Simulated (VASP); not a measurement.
Runs of VASP 6.6.1 on SbAs2. The structure is trigonal, space group R-3m (No. 166). The conventional cell has a = 4.416 Å, b = 4.416 Å, c = 13.204 Å, α = 90.00°, β = 90.00°, γ = 120.00°. Around Sb (site symmetry -3m) lie 6 As at 2.63 Å. As (site symmetry 3m) has 3 Sb at 2.63 Å and 3 As at 2.86 Å as nearest neighbours. The cell comes from a database or a generator and needn't be the stable form of this composition.

```csv
task,level,cell,k mesh,cutoff (eV),smearing,gap on the mesh (eV),pressure (GPa),largest force (eV/Å)
relaxation of the atoms,PBEsol,relaxed,7 × 7 × 7,520,gaussian 0.05 eV,metal,0.1,-
single point,PBE,as given,7 × 7 × 7,520,fermi-dirac 0.05 eV,metal,16.6,(a)
relaxation of cell and atoms,PBE,relaxed,7 × 7 × 7,600,gaussian 0.05 eV,metal,0.0,-
atomic charges,MS2,volume scaled by 1.25,7 × 7 × 2,520,gaussian 0.01 eV,metal,-2.5,0.21
```

Alike in all rows: potentials or basis VASP PAW PBE potentials, recommended; no spin polarisation.

Task: Estimate the missing entries.

Result: (a) 1.27.

Caveats: the potentials were made for another functional, which shifts forces and pressure (some runs); so large a pressure means that the cell lies far from this level's equilibrium, or that cutoff or potentials fall short (some runs).

A k mesh can miss the band edges, and rows without SOC leave out spin-orbit coupling on As, Sb.

Run times: 4 timed runs behind this (inputs of 3 to 9 atoms) took 32 s to 13 min of wall time each, on one MPI rank of Intel Xeon 6975P-C (Granite Rapids). Of these: PBE single point, 32 s; PBEsol relaxation, 2.2 min; PBE cell relaxation, 13 min. Launch command of the longest: `mpirun -np 1 vasp_std > vasp.out`. This isn't a like-for-like benchmark. The hosts were shared with other jobs.

A second look at the settings:

There is a warning in the output of one of the VASP runs behind these results (SbAs2, MS2, 7×7×2 mesh):

```
Your highest band is occupied at some k-points! Unless you are
performing a calculation for an insulator or semiconductor, without
unoccupied bands, you have included TOO FEW BANDS!! Please increase
the parameter NBANDS in file INCAR to ensure that the highest band
is unoccupied at all k-points. It is always recommended to include
a few unoccupied bands to accelerate the convergence of
molecular-dynamics runs (even for insulators or semiconductors),
since the presence of unoccupied bands improves wavefunction
prediction and helps to suppress 'band-crossings'.
```

With 27 bands the highest one wasn't always empty. A run without an empty band can't tell whether further states should be occupied, and if they should, its results are off.

The run was repeated with this line in the INCAR, and nothing else changed:

```
NBANDS = 38
```

The warning no longer appears.

|  | first run | second run |
| --- | --- | --- |
| pressure (GPa) | -2.50 | -2.50 |
| largest force on an atom (eV/Å) | 0.213 | 0.213 |

Here the values hardly move, which could only be known by checking.

Both runs used VASP 6.6.1, the later one in a build with local bug fixes. The second took 22 min on one core of an Intel Xeon Platinum 8375C, on a shared host.
